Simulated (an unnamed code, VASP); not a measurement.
# CdF2 in two plane-wave programs, part 2 of 2

Wanted: the spread between two codes on one cell, functional and k mesh. The cell is taken from a series of runs on this material, whose earlier steps may have relaxed, scaled, displaced or heated it; both programs get it as it stands.

VASP 6.6.1 and the unnamed code.

So far: Starting point; the unnamed code: G0W0 gap, LDA.

**3. VASP: G0W0 gap, LDA**

Level of this step: G0W0 on LDA; plane waves and PAW (Cd_sv_GW, F_GW) (VASP).

The same cell, functional (in two slightly different forms) and mesh now go to VASP, with its own data sets.

Lines of VASP's logs that name or quote its potential files are left out.

The run reads the wave functions of an earlier VASP run, which isn't shown here.

The input, INCAR:

```
SYSTEM = CdF2
PREC = Accurate
ENCUT = 520
ISMEAR = 0
SIGMA = 0.01
LREAL = Auto
GGA = CA
NBANDS = 315
ALGO = EVGW0
NELMGW = 1
ENCUTGW = 52
NOMEGA = 64
PRECFOCK = Fast
NBANDSGW = 144
LWAVE = .FALSE.
LCHARG = .FALSE.
```

The input, POSCAR:

```
CdF2
1.0
    0.0000000000      5.3880000000      5.3880000000
    5.3880000000      0.0000000000      5.3880000000
    5.3880000000      5.3880000000      0.0000000000
Cd F
8 16
Direct
    0.0000000000      0.0000000000      0.0000000000
    0.0000000000      0.0000000000      0.5000000000
    0.0000000000      0.5000000000      0.0000000000
    0.0000000000      0.5000000000      0.5000000000
    0.5000000000      0.0000000000      0.0000000000
    0.5000000000      0.0000000000      0.5000000000
    0.5000000000      0.5000000000      0.0000000000
    0.5000000000      0.5000000000      0.5000000000
    0.1250000000      0.1250000000      0.1250000000
    0.1250000000      0.1250000000      0.6250000000
    0.1250000000      0.6250000000      0.1250000000
    0.1250000000      0.6250000000      0.6250000000
    0.6250000000      0.1250000000      0.1250000000
    0.6250000000      0.1250000000      0.6250000000
    0.6250000000      0.6250000000      0.1250000000
    0.6250000000      0.6250000000      0.6250000000
    0.3750000000      0.3750000000      0.3750000000
    0.3750000000      0.3750000000      0.8750000000
    0.3750000000      0.8750000000      0.3750000000
    0.3750000000      0.8750000000      0.8750000000
    0.8750000000      0.3750000000      0.3750000000
    0.8750000000      0.3750000000      0.8750000000
    0.8750000000      0.8750000000      0.3750000000
    0.8750000000      0.8750000000      0.8750000000
```

The input, KPOINTS:

```
Automatic mesh
0
Gamma
2 2 2
0 0 0
```

PAW data sets: Cd_sv_GW and F_GW (LDA family, release 64).

The run is started by

```bash
$ export OMP_NUM_THREADS=3
$ mpirun -np 1 vasp_std
```

Numbers of over 12 decimals in the logs are rounded to 6 here.

What it wrote:

```text
[banner, memory and clock lines left out]
running    1 mpi-ranks, on    1 nodes
 distrk:  each k-point on    1 cores,    1 groups
 distr:  one band on    1 cores,    1 groups
 Offloading initialized ...    1 GPUs detected
 POSCAR found type information on POSCAR CdF
 POSCAR found :  2 types and      24 ions
|                                                                             |
|           W    W    AA    RRRRR   N    N  II  N    N   GGGG   !!!           |
|           W    W   A  A   R    R  NN   N  II  NN   N  G    G  !!!           |
|           W    W  A    A  R    R  N N  N  II  N N  N  G       !!!           |
|           W WW W  AAAAAA  RRRRR   N  N N  II  N  N N  G  GGG   !            |
|           WW  WW  A    A  R   R   N   NN  II  N   NN  G    G                |
|           W    W  A    A  R    R  N    N  II  N    N   GGGG   !!!           |
|                                                                             |
|     The default for ENCUTGWSOFT is different in this version of VASP.       |
|     please manually set ENCUTGWSOFT =52 in the INCAR file.                  |
|                                                                             |

 LDA part: xc-table for (Slater(with rela. corr.)+CA(PZ))
 , standard interpolation
 found WAVECAR, reading the header
 POSCAR, INCAR and KPOINTS ok, starting setup
 FFT: planning ... GRIDC
 FFT: planning ... GRID_SOFT
 FFT: planning ... GRID
 reading WAVECAR
 the WAVECAR file was read successfully
 initial charge from wavefunction

 The Fermi energy was updated, please check that it is located mid-gap
 values below the HOMO (VB) or above the LUMO (CB) will cause erroneous energies
 E-fermi :   2.0699

 calculate exact exchange contribution
 the WAVEDER file was read successfully
energies w=
    0.000    0.000    1.190    0.000    2.377    0.000    3.558    0.000
    4.732    0.000    5.896    0.000    7.048    0.000    8.187    0.000
    9.312    0.000   10.422    0.000   11.516    0.000   12.596    0.000
   13.660    0.000   14.710    0.000   15.747    0.000   16.772    0.000
   17.787    0.000   18.792    0.000   19.789    0.000   20.781    0.000
   21.769    0.000   22.755    0.000   23.742    0.000   24.731    0.000
   25.726    0.000   26.728    0.000   27.741    0.000   28.767    0.000
   29.809    0.000   30.871    0.000   31.956    0.000   33.070    0.000
   34.214    0.000   35.395    0.000   36.618    0.000   37.890    0.000
   39.216    0.000   40.604    0.000   42.063    0.000   43.603    0.000
   45.236    0.000   46.975    0.000   48.835    0.000   50.836    0.000
   52.998    0.000   55.350    0.000   57.922    0.000   60.753    0.000
   63.891    0.000   67.395    0.000   71.342    0.000   75.826    0.000
   80.974    0.000   86.949    0.000   93.975    0.000  102.360    0.000
  112.543    0.000  125.171    0.000  141.236    0.000  162.345    0.000
  191.282    0.000  233.323    0.000  299.838    0.000  420.661    0.000
 responsefunction array rank=     283
 LDA part: xc-table for (Slater(with rela. corr.)+CA(PZ))
 , standard interpolation

 allocating  64 responsefunctions rank=   283
 shmem allocating  64 responsefunctions rank=   283
 response function shared by NCSHMEM nodes    1
 Doing            64  frequencies on each core in blocks of            64
NQ=   1    0.0000    0.0000    0.0000,
|.........|.........|.........|.........|.........|.........|.........|.........
 performed        661000 updates of chi_q(r,r)
 total number of BLAS operations        423.94 Gflops
NQ=   2    0.5000    0.0000    0.0000,
|.........|.........|.........|.........|.........|.........|.........|.........
 performed       1776000 updates of chi_q(r,r)
 total number of BLAS operations       1055.23 Gflops
NQ=   3    0.5000    0.5000    0.0000,
|.........|.........|.........|.........|.........|.........|.........|.........
 performed       2800000 updates of chi_q(r,r)
 total number of BLAS operations       1584.02 Gflops
 resolving degeneracies of screened two electron integrals

 calculate QP shifts <psi_nk| G(iteration)W_0 |psi_nk>: iteration 1
 entering main loop
```

Hardware: 1 × NVIDIA H100 80GB HBM3 (shared with other runs) with 1 MPI rank × 3 threads of AMD EPYC 7R13 (Zen 3), shared host.

From OUTCAR (step 3):

```text
ion  position               nearest neighbor table
   1  0.000  0.000  0.000-
   2  0.000  0.000  0.500-
   3  0.000  0.500  0.000-
   4  0.000  0.500  0.500-
   5  0.500  0.000  0.000-
   6  0.500  0.000  0.500-
   7  0.500  0.500  0.000-
   8  0.500  0.500  0.500-
   9  0.125  0.125  0.125-
  10  0.125  0.125  0.625-
  11  0.125  0.625  0.125-
  12  0.125  0.625  0.625-
  13  0.625  0.125  0.125-
  14  0.625  0.125  0.625-
  15  0.625  0.625  0.125-
  16  0.625  0.625  0.625-
  17  0.375  0.375  0.375-
  18  0.375  0.375  0.875-
  19  0.375  0.875  0.375-
  20  0.375  0.875  0.875-
  21  0.875  0.375  0.375-
  22  0.875  0.375  0.875-
  23  0.875  0.875  0.375-
  24  0.875  0.875  0.875-

  LATTYP: Found a face centered cubic cell.
 ALAT       =    10.7760000000

 Subroutine GETGRP returns: Found 48 space group operations
 (whereof 48 operations were pure point group operations)

The static configuration has the point symmetry O_h .

 Found      3 irreducible k-points:

   k-points           NKPTS =      3   k-points in BZ     NKDIM =      8   number of bands    NBANDS=    315

   dimension x,y,z NGX =    60 NGY =   60 NGZ =   60
   dimension x,y,z NGXF=   120 NGYF=  120 NGZF=  120

   ENCUT  =  520.0 eV  38.22 Ry    6.18 a.u.  14.17 14.17 14.17*2*pi/ulx,y,z

   NELECT =     272.0000    total number of electrons

  energy-cutoff  :      520.00
  volume of cell :      312.83
      direct lattice vectors                 reciprocal lattice vectors
     0.000000000  5.388000000  5.388000000    -0.092798812  0.092798812  0.092798812
     5.388000000  0.000000000  5.388000000     0.092798812 -0.092798812  0.092798812
     5.388000000  5.388000000  0.000000000     0.092798812  0.092798812 -0.092798812

 k-points in reciprocal lattice and weights: Automatic mesh
   0.00000000  0.00000000  0.00000000       0.125
   0.50000000  0.00000000  0.00000000       0.500
   0.50000000  0.50000000  0.00000000       0.375

 E-fermi :   2.0699

 QP shifts <psi_nk| G(iteration)W_0 |psi_nk>: iteration 1
 for sc-GW calculations column KS-energies equals QP-energies in previous step
 and V_xc(KS)=  KS-energies - (<T + V_ion + V_H > + <T+V_H+V_ion>^1  + <V_x>^1)
 k-point   1 :       0.0000    0.0000    0.0000
  band No.  KS-energies  QP-energies   sigma(KS)   V_xc(KS)     V^pw_x(r,r')   Z            occupation Imag(sigma)
    ...
    133       0.5735      -1.0016     -26.0718     -24.0390     -31.2342       0.7749       2.0000       0.4601
    134       0.5735      -1.0016     -26.0718     -24.0390     -31.2342       0.7749       2.0000       0.4601
    135       0.5735      -1.0016     -26.0718     -24.0390     -31.2342       0.7749       2.0000       0.4601
    136       0.5735      -1.0016     -26.0718     -24.0390     -31.2342       0.7749       2.0000       0.4601
    137       3.4781       5.2784     -10.9256     -13.0241      -7.9537       0.8579       0.0000      -0.2091
    138       7.6241      10.0784     -14.4129     -17.3620     -11.5081       0.8322       0.0000      -0.2713
    139       7.6241      10.0784     -14.4129     -17.3620     -11.5081       0.8322       0.0000      -0.2713
    140       7.6241      10.0784     -14.4129     -17.3620     -11.5081       0.8322       0.0000      -0.2713
    ...

 k-point   2 :       0.5000    0.0000    0.0000
  band No.  KS-energies  QP-energies   sigma(KS)   V_xc(KS)     V^pw_x(r,r')   Z            occupation Imag(sigma)
    ...
    133       0.4139      -1.2032     -26.1128     -24.0330     -31.2477       0.7775       2.0000       0.4610
    134       0.4139      -1.2032     -26.1128     -24.0330     -31.2477       0.7775       2.0000       0.4610
    135       0.4139      -1.2032     -26.1128     -24.0330     -31.2477       0.7775       2.0000       0.4610
    136       0.4139      -1.2032     -26.1128     -24.0330     -31.2477       0.7775       2.0000       0.4610
    137       5.3947       7.2954     -13.4486     -15.7045     -10.8816       0.8426       0.0000      -0.2101
    138       5.3947       7.2954     -13.4486     -15.7045     -10.8816       0.8426       0.0000      -0.2101
    139       7.8286      10.2936     -13.9493     -16.9101     -10.9459       0.8326       0.0000      -0.2791
    140       7.8286      10.2936     -13.9493     -16.9101     -10.9459       0.8326       0.0000      -0.2791
    ...

 k-point   3 :       0.5000    0.5000    0.0000
  band No.  KS-energies  QP-energies   sigma(KS)   V_xc(KS)     V^pw_x(r,r')   Z            occupation Imag(sigma)
    ...
    133       0.3409      -1.2681     -25.9359     -23.8620     -31.0641       0.7758       2.0000       0.4640
    134       0.3409      -1.2681     -25.9359     -23.8620     -31.0641       0.7758       2.0000       0.4640
    135       0.6617      -0.8990     -26.1785     -24.1650     -31.3593       0.7751       2.0000       0.4581
    136       0.6617      -0.8990     -26.1785     -24.1650     -31.3593       0.7751       2.0000       0.4581
    137       5.7268       7.7079     -12.9966     -15.3479     -10.2554       0.8426       0.0000      -0.2243
    138       5.7268       7.7079     -12.9966     -15.3479     -10.2554       0.8426       0.0000      -0.2243
    139       7.1739       9.4380     -13.9425     -16.6543     -11.1095       0.8349       0.0000      -0.2570
    140       7.1739       9.4380     -13.9425     -16.6543     -11.1095       0.8349       0.0000      -0.2570
    ...
```

**4. Side by side**

Known differences besides the potentials themselves: the two LDA forms differ slightly; fixed occupations in the unnamed code, narrow Gaussian smearing in VASP; the cutoff is 420 eV in the unnamed code and 520 eV in VASP (PREC = Accurate, projectors in real space); VASP's log shows a relativistic correction to its local exchange, the unnamed code's none; the unnamed code integrates over frequency by contour deformation, VASP on a grid of NOMEGA points; the unnamed code's G0W0 levels solve the quasiparticle equation, VASP's are linearised. Total energies have different zeros and are not compared.

The two programs side by side:

```
                   quantity  unnamed  VASP  difference
  G0W0 gap on the mesh (eV)    5.82  6.18       -0.36
Kohn-Sham gap under it (eV)    2.81  2.82       -0.01
```

**5. What came out**

| Quantity | Value |
| --- | --- |
| difference in G0W0 gap on the mesh (G0W0 gap, LDA) | -0.36 eV |

**Reading.** The difference in G0W0 gap on the mesh is -0.36 eV (G0W0 gap, LDA). What causes the difference of the G0W0 gap, LDA pair stays open here. Such differences can come from data sets, numerical settings and the points named under the comparisons, not from the functional's error against experiment.

**Correction: the frequency grid was too coarse**

One setting of VASP's run of step 3 needs a second look, although the log doesn't warn of it: the frequency grid. NOMEGA = 64 has to cover frequencies up to 421 eV, and near 10 eV its points are 1.11 eV apart. A coarse grid also brings a wide broadening, because the default CSHIFT goes as OMEGAMAX/NOMEGA, and that shifts the quasiparticle levels.

The rerun takes more frequencies, sets the end of the grid's dense part (OMEGAMAX), and fixes CSHIFT so that grid and broadening can be tested one at a time. After a fresh ground state and empty bands, the GW step runs with these changes:

```diff
-NOMEGA = 64
+NOMEGA = 384
+MAXMEM = 1400
+OMEGAMAX = 30
+CSHIFT = 0.2
```

MAXMEM only caps each rank's memory. Started by `mpirun -np 21 vasp_std`, it gives these band edges in OUTCAR:

```text
 k-point   3 :       0.5000    0.5000    0.0000
  band No.  KS-energies  QP-energies   sigma(KS)   V_xc(KS)     V^pw_x(r,r')   Z            occupation Imag(sigma)
    ...
    136       0.6617      -0.7443     -26.0043     -24.1650     -31.3593       0.7644       2.0000       0.0561
    ...
 k-point   1 :       0.0000    0.0000    0.0000
  band No.  KS-energies  QP-energies   sigma(KS)   V_xc(KS)     V^pw_x(r,r')   Z            occupation Imag(sigma)
    ...
    137       3.4781       5.1783     -11.0262     -13.0241      -7.9537       0.8511       0.0000      -0.0271
```

All runs of the test:

| run | NOMEGA | OMEGAMAX (eV) | CSHIFT (eV) | spacing near 10 eV (eV) | gap (eV) |
| --- | --- | --- | --- | --- | --- |
| first run | 64 | default | default | 1.11 | 6.177 |
| the same again | 64 | default | default | 1.11 | 6.177 |
| test | 192 | 30 | 0.4 | 0.31 | 5.935 |
| test | 192 | 30 | 0.2 | 0.31 | 5.921 |
| rerun | 384 | 30 | 0.2 | 0.15 | 5.923 |

Doubling the grid from 192 to 384 points moves the gap by 2 meV. Halving the broadening from 0.4 to 0.2 eV moves it by 15 meV. That leaves about 0.02 eV of doubt from the frequency integration. Differences are taken before rounding. The first run was on 1 × NVIDIA H100 80GB HBM3 (shared with other runs) with 1 MPI rank × 3 threads of AMD EPYC 7R13 (Zen 3), shared host. The new runs used another build of VASP 6.6.1, on 21 MPI ranks of AMD EPYC (Zen 3) in a virtual machine, shared host.

The quasiparticle gap on this mesh is 5.92 eV, not 6.18 eV: the first grid put it 0.25 eV (4 %) too high. The GW correction to the starting gap is +3.11 eV in place of +3.36 eV. The smallest direct gap goes from 6.28 to 6.02 eV. Anything else that rests on VASP's first quasiparticle levels still carries the first grid's error. The reruns keep the bands, response cutoff and k mesh of the first, so they say nothing about convergence in those.

Beside the unnamed code, whose run is unchanged:

| quantity (eV) | unnamed code | VASP, first | VASP, rerun | difference, first | difference, rerun |
| --- | --- | --- | --- | --- | --- |
| G0W0 gap | 5.82 | 6.18 | 5.92 | -0.36 | -0.10 |

The two programs' G0W0 gaps were 0.36 eV apart, and now are 0.10 eV apart. Most of the first difference came from VASP's frequency grid.

[Lines on the potential files, build, host, timing and source positions are cut from VASP's logs without a mark.]

[Logs are printed without paths, hosts, clocks, repeated set-up lines and the standing remarks that a program may print on its own settings, such as how far it seeks lower states.]

[Hosts, paths, dates, database ids (printed as entryN), source tags and the programs' standing remarks are cut or masked in the printed files.]

[VASP runs that did not converge can be left out without a line of their own.]
